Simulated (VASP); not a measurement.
Wanted: the native input for a VASP 6.6.1 run.

| Item | Value |
| --- | --- |
| Task | relaxation of cell and atoms |
| Functional | PBEsol |
| Potentials or basis | VASP PAW PBE potentials, release 64 (Pb_d, H) |
| Cutoff | 600 eV |
| k mesh | 12 × 12 × 1 |
| Occupations | fermi-dirac, width 0.05 eV |
| Spin | no spin polarisation |
| Dipole correction | yes |
| Further INCAR settings | ALGO = Normal; EDIFF = 1e-07; IBRION = 2; EDIFFG = -0.01; NSW = 80; ISIF = 3 |

The structure of HPb lies in POSCAR:

```
HPb
1.0
    4.7888000000      0.0000000000      0.0000000000
   -2.3944000000      4.1472224536      0.0000000000
    0.0000000000      0.0000000000     22.0000000000
Pb H
2 2
Direct
    0.3333333333      0.6666666667      0.4800909091
    0.6666666667      0.3333333333      0.5199090909
    0.3333333333      0.6666666667      0.3996363636
    0.6666666667      0.3333333333      0.6003636364
```

These files were run (other wordings do the same):

INCAR

```
SYSTEM = HPb
ALGO     = Normal         ! electronic algorithm
DIPOL    = 0.5 0.5 0.500
EDIFF    = 1E-7           ! SCF threshold, eV
EDIFFG   = -0.01          ! ionic threshold
ENCUT    = 600            ! plane-wave cutoff, eV
GGA      = PS             ! functional
IBRION   = 2              ! ionic algorithm
IDIPOL   = 3            
ISIF     = 3              ! what is computed and relaxed
ISMEAR   = -1             ! smearing method
LASPH    = .TRUE.         ! aspherical terms in the spheres
LCHARG   = .FALSE.        ! write CHGCAR
LDIPOL   = .TRUE.       
LREAL    = .FALSE.        ! projectors in reciprocal space
LWAVE    = .FALSE.        ! write WAVECAR
NELM     = 100            ! most SCF steps
NSW      = 80             ! ionic steps
PREC     = Accurate       ! precision mode
SIGMA    = 0.05           ! smearing width, eV
```

KPOINTS

```
k-points
0
G
  12 12 1
  0 0 0
```

Potentials or basis: VASP PAW PBE potentials, release 64 (Pb_d, H).

Command:

```console
$ cat potpaw_PBE.64/Pb_d/POTCAR potpaw_PBE.64/H/POTCAR > POTCAR
$ mpirun -np 1 vasp_std > vasp.out
```

Results of the run:

The relaxed cell is a = 4.912 Å, b = 4.912 Å, c = 21.955 Å, α = 90.00°, β = 90.00°, γ = 120.00°, the space group after relaxing (to 0.1 Å) is P-3m1 (No. 164) and the energy gained by relaxing is 7.9 meV/atom. The ionic steps are 10, the largest force after relaxing is 0.005 eV/Å and the band gap on the k mesh is zero (filled and empty bands touch).

Caveat: the PAW data sets were made with another functional, which shifts forces and pressure a little; spin-orbit coupling is left out, which moves the levels of the heavy elements.

Wall time 24 min on 1 thread of Intel(R) Xeon(R) 6975P-C (Granite Rapids), on a shared host, peak memory 0.75 GiB.

A closer look at the VASP input:

There is a fault in the input of the VASP run above. ISIF = 3 relaxes the whole cell, including the vector across the vacuum. That length has no physical value to relax to, so the relaxed volume means nothing, and if the vacuum shrinks the periodic images begin to interact. Only the in-plane vectors should relax.

So the calculation was run again with this line in the INCAR, all else as before:

```
LATTICE_CONSTRAINTS = .TRUE. .TRUE. .FALSE.
```

|  | first run | second run |
| --- | --- | --- |
| length of the vector across the vacuum (Å) | 21.955 | 22.000 |
| relaxed length of the first cell vector (Å) | 4.912 | 4.912 |
| relaxed length of the second cell vector (Å) | 4.912 | 4.912 |

The first run's third vector and volume are artefacts of the relaxation. The in-plane vectors agree to 0.002 Å, so those stand.

Both runs used VASP 6.6.1, the later one in a build with local bug fixes that don't change this comparison. The second took 24 min on one core of an Intel Xeon Platinum 8259CL, on a shared host.
